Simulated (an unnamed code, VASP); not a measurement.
# C (Diamond) in two plane-wave programs, part 2 of 2

One calculation is typed for both programs; each brings its own data sets. How far apart do they land? The cell is taken from a series of runs on this material, whose earlier steps may have relaxed, scaled, displaced or heated it; both programs get it as it stands.

VASP 6.6.1 and the unnamed code.

So far: Set-up; VASP: G0W0 gap, PBE0 form with 40 % exact exchange.

## 3. The unnamed code: G0W0 gap, PBE0 form with 40 % exact exchange

Level of this step: the unnamed code beside VASP: G0W0 on Kohn-Sham DFT, plane waves, PBE0 form with 40 % exact exchange (unnamed code).

The unnamed code runs on its PAW soft_1 files.

The same cell, functional and mesh now go to the unnamed code, which takes its cutoff from its data sets.

File input.yaml:

```yaml
crystal:
  lattice:
    - [0.0, 1.78337, 1.78337]
    - [1.78337, 0.0, 1.78337]
    - [1.78337, 1.78337, 0.0]
  atoms:
    - { symbol: C, position: [0.0, 0.0, 0.0] }
    - { symbol: C, position: [0.25, 0.25, 0.25] }
kpoints:
  mp_grid: { grid: [10, 10, 10] }
hamiltonian:
  xc: { exchange: pbe, correlation: pbe, exx: { coeff: 0.4 } }
  pseudopotentials: { kind: paw, paw: { folder: soft_1 } }
scf:
  occupations: { method: fixed }
gw:
  n_empty_bands: 47
  ecut_chi: 150.0
  qp_bands: [v2, c2]
  qp_kpoints: band_edges
  screening: { model: contour_deformation }
```

Command:

```sh
dft run input.yaml --threads 3 --pin off --max-ram 92160MiB --backend cuda --events-out ev --progress --plain --runs-dir out --devices 1 --max-vram 13GiB
```

Numbers of over 12 decimals in the logs are rounded to 6 here.

The log of the run:

```text
GPUs: using 1 of 1 available (devices: 1).
Engine: dft, x86_64-unknown-linux-gnu
Pseudopotentials: kind: paw
Pseudopotential: C, paw, valence charge 4, recommended cutoff 420 eV (normal), soft_1/C.paw
Functional definition: unnamed
  parameter a_1 = 0.4
  exchange = (1 - a_1)*pbe_x + a_1*exact_x
  correlation = pbe_c
davidson cushion auto → on  (no smearing: the cushion is to keep the highest requested band from converging to the state above it; pin scf.eigensolver.cushion to override)
device memory: the entry about to start is reckoned to put 0.5 GiB on a device that reports 55.2 GiB free (of which the cap on the GPU budget leaves the run 13.0 GiB)
GPU FFT provider: cuFFT
GPU libraries: cuBLAS 13.8.2, cuFFT 12.4.0, cuSOLVER 12.3.4
Crystal: 2 atoms, lattice volume = 11.344 Å³
Basis set: ecut = 420 eV, 229 PW (Γ)
Bands: 8, of which v1, the nominal top of the filled ones, is band 4 counted from 1 (3 counted from 0)
Symmetry: 48 space group operations
Space group: Fd-3m (ITA 227), of the structure as read, at distance tolerance 2.2e-5 Å
k-points: 47 of 1000
Non-local potential: C, projectors of the file, l = 0: 2, l = 1: 2, l = 2: 1
PAW form: soft (Blöchl's): semilocal exchange-correlation on the pseudo side does not see the compensation charge
PAW frozen core: C, regenerated for the run's functional, and the local potential with it (the file was generated under x = pbe(κ = 0.804, μ = 0.219515), c = pbe(β = 0.066725))
PAW one-centre angular grid: C, 110 points (default); XC on 64 Gauss nodes
Initial density: superposition of atomic densities (chi_scale 0.1, normalization cell)
Initial wavefunctions: pseudopotential atomic-orbital guess
GPU buffer pool allocated for 5832 grid points (all kernels)
GPU transforms: local potential and band sums: pruned to the plane-wave sphere, on 18×18×18
Functional: x = pbe(κ = 0.804, μ = 0.219515), c = pbe(β = 0.066725), warm-up for x = 0.6 pbe(κ = 0.804, μ = 0.219515) + 0.4 exact, c = pbe(β = 0.066725)
SCF iter   1: F=—  HF=-502.162858 eV  |F-HF|=—  |Δ(HF+E_count)|=         —  Δρ=1.39e-1  dr2=1.54e0  ethr=1.00e-1  ⟨swp⟩=3.7  Hψ=1356  notcnv=0
preconditioner: auto → none  [insulator: Δε(μ)=4.844 eV  Ē_g=19.621 eV  n_scr=0 (ndim 8)  ℏωp=31.2 eV  f_vac=0.000]
SCF iter   2: F=—  HF=-501.663928 eV  |F-HF|=—  |Δ(HF+E_count)|=   4.99e-1  Δρ=5.58e-2  dr2=2.18e-1  ethr=1.93e-2  ⟨swp⟩=2.0  Hψ=940  notcnv=0
iter 3 solved again at ethr=1.57e-5 eV; its pass at ethr=2.73e-3 eV (dr2=1.25e-3 eV) is discarded
SCF iter   3: F=-501.613091 eV  HF=-501.612541 eV  |F-HF|=5.50e-4  |Δ(HF+E_count)|=   5.14e-2  Δρ=5.60e-3  dr2=1.14e-3  ethr=1.57e-5  ⟨swp⟩=3.0  Hψ=2119  notcnv=0
SCF 1 stopped early in 3 iterations: F = -501.613091 eV  dr2 = 1.14e-3
  greatest PAW one-centre occupation: 0.646 electrons in one spin orbital (limit 2), on the C atom at site 1 (counted from 0), in its partial waves of l = 0
device memory: the entry about to start is reckoned to put 1.3 GiB on a device that reports 54.5 GiB free (of which the cap on the GPU budget leaves the run 13.0 GiB)
GPU FFT provider: cuFFT
GPU libraries: cuBLAS 13.8.2, cuFFT 12.4.0, cuSOLVER 12.3.4
Initial density: handed on by an earlier stage of this run
Initial wavefunctions: those handed on with the density
GPU buffer pool allocated for 5832 grid points (all kernels)
GPU transforms: local potential and band sums: pruned to the plane-wave sphere, on 18×18×18
Functional: x = 0.6 pbe(κ = 0.804, μ = 0.219515) + 0.4 exact, c = pbe(β = 0.066725)
Exchange kernel: α = 0.4000, full range, Wigner–Seitz truncation, v(0) = 17501.7596 eV·Å³, q-mesh 10×10×10, nearest image of the exchange supercell L = 25.22 Å, pair-density grid 12×12×12, without the augmentation charges, whose exchange is taken in its separable form by FFT convolution over the k-point mesh (sized by the pseudopotential files, 15×15×15 at the most), smooth part of the exact exchange by density-matrix convolution in up to 1.52 GiB of GPU memory as planned if the GPU has room (build and FFT work areas not counted)
Frozen-core exchange: fock
SCF iter   1: F=—  HF=-502.056348 eV  |F-HF|=—  |Δ(HF+E_count)|=         —  Δρ=2.01e-2  dr2=1.70e-2  ethr=1.43e-4  ⟨swp⟩=4.2  Hψ=1651  notcnv=0
preconditioner: auto → none  [insulator: Δε(μ)=7.078 eV  Ē_g=25.033 eV  n_scr=0 (ndim 8)  ℏωp=31.2 eV  f_vac=0.000]
SCF iter   2: F=—  HF=-502.049364 eV  |F-HF|=—  |Δ(HF+E_count)|=   6.98e-3  Δρ=9.25e-3  dr2=3.77e-3  ethr=1.43e-4  ⟨swp⟩=2.0  Hψ=941  notcnv=0
SCF iter   3: F=—  HF=-502.057107 eV  |F-HF|=—  |Δ(HF+E_count)|=   7.74e-3  Δρ=2.08e-3  dr2=1.87e-4  ethr=3.62e-5  ⟨swp⟩=3.0  Hψ=1146  notcnv=0
SCF iter   4: F=—  HF=-502.057034 eV  |F-HF|=—  |Δ(HF+E_count)|=   7.35e-5  Δρ=1.40e-4  dr2=2.56e-5  ethr=1.81e-6  ⟨swp⟩=2.7  Hψ=1001  notcnv=0
SCF iter   5: F=-502.057186 eV  HF=-502.057188 eV  |F-HF|=1.73e-6  |Δ(HF+E_count)|=   1.54e-4  Δρ=2.28e-4  dr2=3.82e-6  ethr=7.41e-9  ⟨swp⟩=4.0  Hψ=1607  notcnv=0
[...]
Exchange-term sweep: 33 of 47 (spin, k) points
Exchange-term sweep: 36 of 47 (spin, k) points
Exchange-term sweep: 38 of 47 (spin, k) points
Exchange-term sweep: 40 of 47 (spin, k) points
Exchange-term sweep: 43 of 47 (spin, k) points
Exchange-term sweep: 45 of 47 (spin, k) points
Exchange-term sweep: 47 of 47 (spin, k) points
G₀W₀ screening: q 1/47
[... further progress lines ...]
device memory: the entry about to start is reckoned to put 0.2 GiB on a device that reports 55.5 GiB free (of which the cap on the GPU budget leaves the run 13.0 GiB)
NSCF: frozen V_eff on 1 k-points
device memory: the entry about to start is reckoned to put 0.2 GiB on a device that reports 55.1 GiB free (of which the cap on the GPU budget leaves the run 13.0 GiB)
NSCF: frozen V_eff on 1 k-points
hybrid SCF converged: 2 outer / 7 inner (+3 warm-up), last move |dexx| = 1.74e-6 eV, tail = 2.20e-7 eV
Stability not checked: this state was not tested for a lower state beside it, because the functional holds exact exchange (a hybrid, or Hartree-Fock), whose exchange loop this test does not read (fock_operator; see scf.lower_state_search)
Free energy (F): -502.057274 eV
Frozen-core exchange: fock
Harris-Foulkes:  -502.057274 eV  (|F-HF|=5.56e-9)
Internal energy: -502.057274 eV  (E = F + TS)
E sigma→0 (E₀):  -502.057274 eV
Fermi energy:    11.745247 eV
--- Per-component energies (eV) ---
  E_band       = 10.569206
  E_kinetic    = 179.371004
  E_local      = -108.103613  (includes V_loc(G=0)·N_el)
  E_nonlocal   = 44.189179
  E_hartree    = 26.030279
  E_xc         = -61.327746
  E_vxc        = -75.568472  (∫ρ·V_xc dr)
  E_exx        = -34.615759  (= α·E_x^exact, valence–valence)
  E_paw        = -199.584281  (= ΣΔE_a)
  E_vpaw       = -12.148371  (= ΣTr[D̂ρ^β])
  E_aug_tail   = 0.000042  (compensation charges beyond the density's cutoff)
  E_ewald      = -347.961363
  E_core_change = -0.055015  (= ΣΔE_core)
  E_smearing   = -0.000000  (= −TS)
  E_closure    = -0.000000  (closes the sum)
  Σ components = -502.057274   (vs F -502.057274, Δ=-5.68e-14)
--- Band table (eV; the first three rows and the last of 47) ---
  k-point 0: bands = ["-13.0973", "11.7452", "11.7452", "11.7452", "20.7483", "20.7483"]
  k-point 1: bands = ["-12.7841", "9.8470", "11.2487", "11.2487", "21.4106", "21.4106"]
  k-point 2: bands = ["-11.8504", "6.0986", "10.2362", "10.2362", "22.7077", "22.7077"]
  k-point 46: bands = ["-2.4283", "-2.4283", "2.4414", "2.4414", "24.7442", "24.7442"]
  guard bands above this table: 2 of the run's 8 bands. The solve was not asked for them (output.publish_guard_bands: true or output.eigenvalues: true publishes all)
--- G₀W₀: contour deformation, 5 samples at zero and on the imaginary axis and 2 off it, 1000 q-points, 47 empty bands' worth ---
  eigenvalues of the whole cell's RPA ε∞ on this k-mesh (on a slab, of 1 + 4πα/V) = 4.2134, 4.2134, 4.2134; static W/v taken at q = 0 is 0.237337
  bands read: the sum over 51 bands ends inside a degenerate multiplet in 3 slots, whose members it reads at an even weight; the widest, k=30: bands 51 to 52 (counted from 1) at 1/2 each
  gw.qp_kpoints: band_edges: 16 of 47 stored k-points solved, in 1 pass; an edge of the gap read off the rows below is read off those points alone
    valence top: of the k-points left out ik 14 came nearest to being solved in a further pass, in band 4 (counted from 1, as in the quasiparticle table): it holds the edge there only if its correction is more favourable than any solved in that band by at least 0.286 eV; those differ by 0.275 eV
    conduction bottom: of the k-points left out ik 28 came nearest to being solved in a further pass, in band 5 (counted from 1, as in the quasiparticle table): it holds the edge there only if its correction is more favourable than any solved in that band by at least 0.614 eV; those differ by 0.284 eV
    ik  band        ε_KS         Σx   Σc(E_QP)       V_xc       Z   E_QP_lin       E_QP  E_QP is
     0     3     11.7452   -20.1995     1.5595   -19.2157  0.8645    12.3203    12.3210  root
     0     4     11.7452   -20.1995     1.5595   -19.2157  0.8645    12.3203    12.3210  root
     0     5     20.7483   -10.0305    -4.5257   -14.3499  0.8644    20.5421    20.5419  root
     0     6     20.7483   -10.0305    -4.5257   -14.3499  0.8644    20.5421    20.5419  root
     1     3     11.2487   -20.1981     1.6435   -19.1491  0.8635    11.8425    11.8433  root
     1     4     11.2487   -20.1981     1.6435   -19.1491  0.8635    11.8425    11.8433  root
     1     5     21.4106    -9.9801    -4.6565   -14.4031  0.8626    21.1772    21.1771  root
     1     6     21.4106    -9.9801    -4.6565   -14.4031  0.8626    21.1772    21.1771  root
     2     3     10.2362   -20.3385     1.8609   -19.1103  0.8612    10.8679    10.8689  root
     2     4     10.2362   -20.3385     1.8609   -19.1103  0.8612    10.8679    10.8689  root
     2     5     22.7077    -9.6900    -4.9442   -14.3475  0.8592    22.4213    22.4210  root
     2     6     22.7077    -9.6900    -4.9442   -14.3475  0.8592    22.4213    22.4210  root
     3     3      9.3028   -20.5688     2.0889   -19.1452  0.8588     9.9669     9.9681  root
     3     4      9.3028   -20.5688     2.0889   -19.1452  0.8588     9.9669     9.9681  root
     3     5     23.6263    -9.2254    -5.1335   -14.0324  0.8581    23.3003    23.2999  root
     3     6     23.6263    -9.2254    -5.1335   -14.0324  0.8581    23.3003    23.2999  root
     4     3      8.6940   -20.7512     2.2436   -19.1930  0.8571     9.3781     9.3794  root
     4     4      8.6940   -20.7512     2.2436   -19.1930  0.8571     9.3781     9.3794  root
     4     5     23.9130    -8.8452    -5.1633   -13.6647  0.8596    23.5695    23.5691  root
     4     6     23.9130    -8.8452    -5.1633   -13.6647  0.8596    23.5695    23.5691  root
     5     3      8.4857   -20.8181     2.2971   -19.2131  0.8566     9.1764     9.1777  root
     5     4      8.4857   -20.8181     2.2971   -19.2131  0.8566     9.1764     9.1777  root
     5     5     23.9363    -8.7119    -5.1543   -13.5183  0.8605    23.5887    23.5883  root
     5     6     23.9363    -8.7119    -5.1543   -13.5183  0.8605    23.5887    23.5883  root
[...]
43     3      3.6929   -21.0650     3.1751   -18.6999  0.8421     4.5003     4.5029  root
    43     4      3.6929   -21.0650     3.1751   -18.6999  0.8421     4.5003     4.5029  root
    43     5     21.1587    -8.6147    -4.7156   -12.8900  0.8704    20.7189    20.7183  root
    43     6     21.1587    -8.6147    -4.7156   -12.8900  0.8704    20.7189    20.7183  root
    46     3      2.4414   -20.8179     3.3651   -18.3033  0.8370     3.2885     3.2918  root
    46     4      2.4414   -20.8179     3.3651   -18.3033  0.8370     3.2885     3.2918  root
    46     5     24.7442    -8.0763    -5.2653   -12.8518  0.8606    24.2552    24.2543  root
    46     6     24.7442    -8.0763    -5.2653   -12.8518  0.8606    24.2552    24.2543  root
```

Run time: 68 s. Hardware: 1 × NVIDIA H100 80GB HBM3 (shared by up to 6 runs) with 3 threads of AMD EPYC 7R13 (Zen 3), shared host; peak memory 1.2 GiB.

The column dr2 measures how far the density is from self-consistency, as an energy; F and HF (Harris–Foulkes) agree once it is small.

## 4. Side by side

Known differences besides the potentials themselves: exact exchange at q = 0 is treated differently, which shows on coarse meshes; VASP keeps PBE cores, the unnamed code makes them for the functional; fixed occupations in the unnamed code, narrow Gaussian smearing in VASP; the cutoff is 420 eV in the unnamed code and 440 eV in VASP; the unnamed code integrates over frequency by contour deformation, VASP on a grid of NOMEGA points; the unnamed code's G0W0 levels solve the quasiparticle equation, VASP's are linearised. Total energies have different zeros and are not compared.

Compared:

```
                   quantity  unnamed  VASP  difference
  G0W0 gap on the mesh (eV)    6.27  5.93       +0.33
Kohn-Sham gap under it (eV)    7.23  6.07       +1.16
```

## 5. Results

| Item | Value |
| --- | --- |
| difference in G0W0 gap on the mesh (G0W0 gap, PBE0 form with 40 % exact exchange) | 0.33 eV |

In words: The difference in G0W0 gap on the mesh is 0.33 eV (G0W0 gap, PBE0 form with 40 % exact exchange). Part of the difference in the G0W0 gap can come from VASP's linearised levels. Such differences can come from data sets, numerical settings and the points named under the comparisons, not from the functional's error against experiment.

## Correction: the share of exact exchange, and the frequency grid

The run discussed here is shown in an earlier part, not in this one.

The two programs did not start from the same functional. The comparison was meant to have 40 % exact exchange, as the headings say and as the unnamed code was given, but the INCAR of VASP's G0W0 run has AEXX = 0.25. That is a valid input, so VASP had no reason to object, and the first comparison says nothing about the programs. The ground state, the empty bands and the GW step all have to be run again with the right share.

The frequency grid is coarse too. With NOMEGA = 64 and the range left to VASP, the grid reaches 353 eV, and near 10 eV its points lie 0.83 eV apart. A coarse grid also brings a wide broadening, because the default CSHIFT goes as OMEGAMAX/NOMEGA, and that shifts the quasiparticle levels.

The cure is more frequencies, with the end of the grid's dense part (OMEGAMAX) set by hand. CSHIFT is fixed as well, or the broadening would change with every grid. After a fresh ground state and empty bands, the GW step runs with these changes:

```diff
-AEXX = 0.25
+AEXX = 0.4
-NOMEGA = 64
+NOMEGA = 384
+MAXMEM = 1400
+OMEGAMAX = 30
+CSHIFT = 0.2
```

MAXMEM only caps each rank's memory. The series that tests it:

| run | NOMEGA | OMEGAMAX (eV) | CSHIFT (eV) | spacing near 10 eV (eV) | gap (eV) |
| --- | --- | --- | --- | --- | --- |
| first run | 64 | default | default | 0.83 | 5.934 |
| with AEXX mended | 64 | default | default | 0.88 | 6.245 |
| test | 192 | 30 | 0.4 | 0.31 | 6.244 |
| test | 192 | 30 | 0.2 | 0.31 | 6.238 |
| rerun | 384 | 30 | 0.2 | 0.15 | 6.239 |

Doubling the grid from 192 to 384 points moves the gap by 1 meV. Halving the broadening from 0.4 to 0.2 eV moves it by 6 meV. The rerun is thus converged in the frequency integration to about 0.02 eV. The first run was on 8 MPI ranks of Intel Xeon Platinum 8488C (Sapphire Rapids), shared host. The new runs used another build of VASP 6.6.1, on 14 MPI ranks of AMD EPYC (Zen 4) in a virtual machine, shared host.

The quasiparticle gap on this mesh is 6.24 eV, not 5.93 eV: the first set-up put it 0.31 eV (5 %) too low. Convergence in the bands, the response cutoff and the k mesh is a separate matter, which this test doesn't settle.

Beside the unnamed code, whose run is unchanged:

| quantity (eV) | unnamed code | VASP, first | VASP, rerun | difference, first | difference, rerun |
| --- | --- | --- | --- | --- | --- |
| G0W0 gap | 6.27 | 5.93 | 6.24 | +0.33 | +0.03 |
| starting gap | 7.23 | 6.07 | 7.24 | +1.16 | 0.00 |

The two programs' G0W0 gaps were 0.33 eV apart, and now are 0.03 eV apart. Most of the first difference came from VASP's set-up.

[Lines on the potential files, build, host, timing and source positions are cut from VASP's logs without a mark.]

[Logs are printed without paths, hosts, clocks, repeated set-up lines and the standing remarks that a program may print on its own settings, such as how far it seeks lower states.]

[Hosts, paths, dates, database ids (printed as entryN), source tags and the programs' standing remarks are cut or masked in the printed files.]
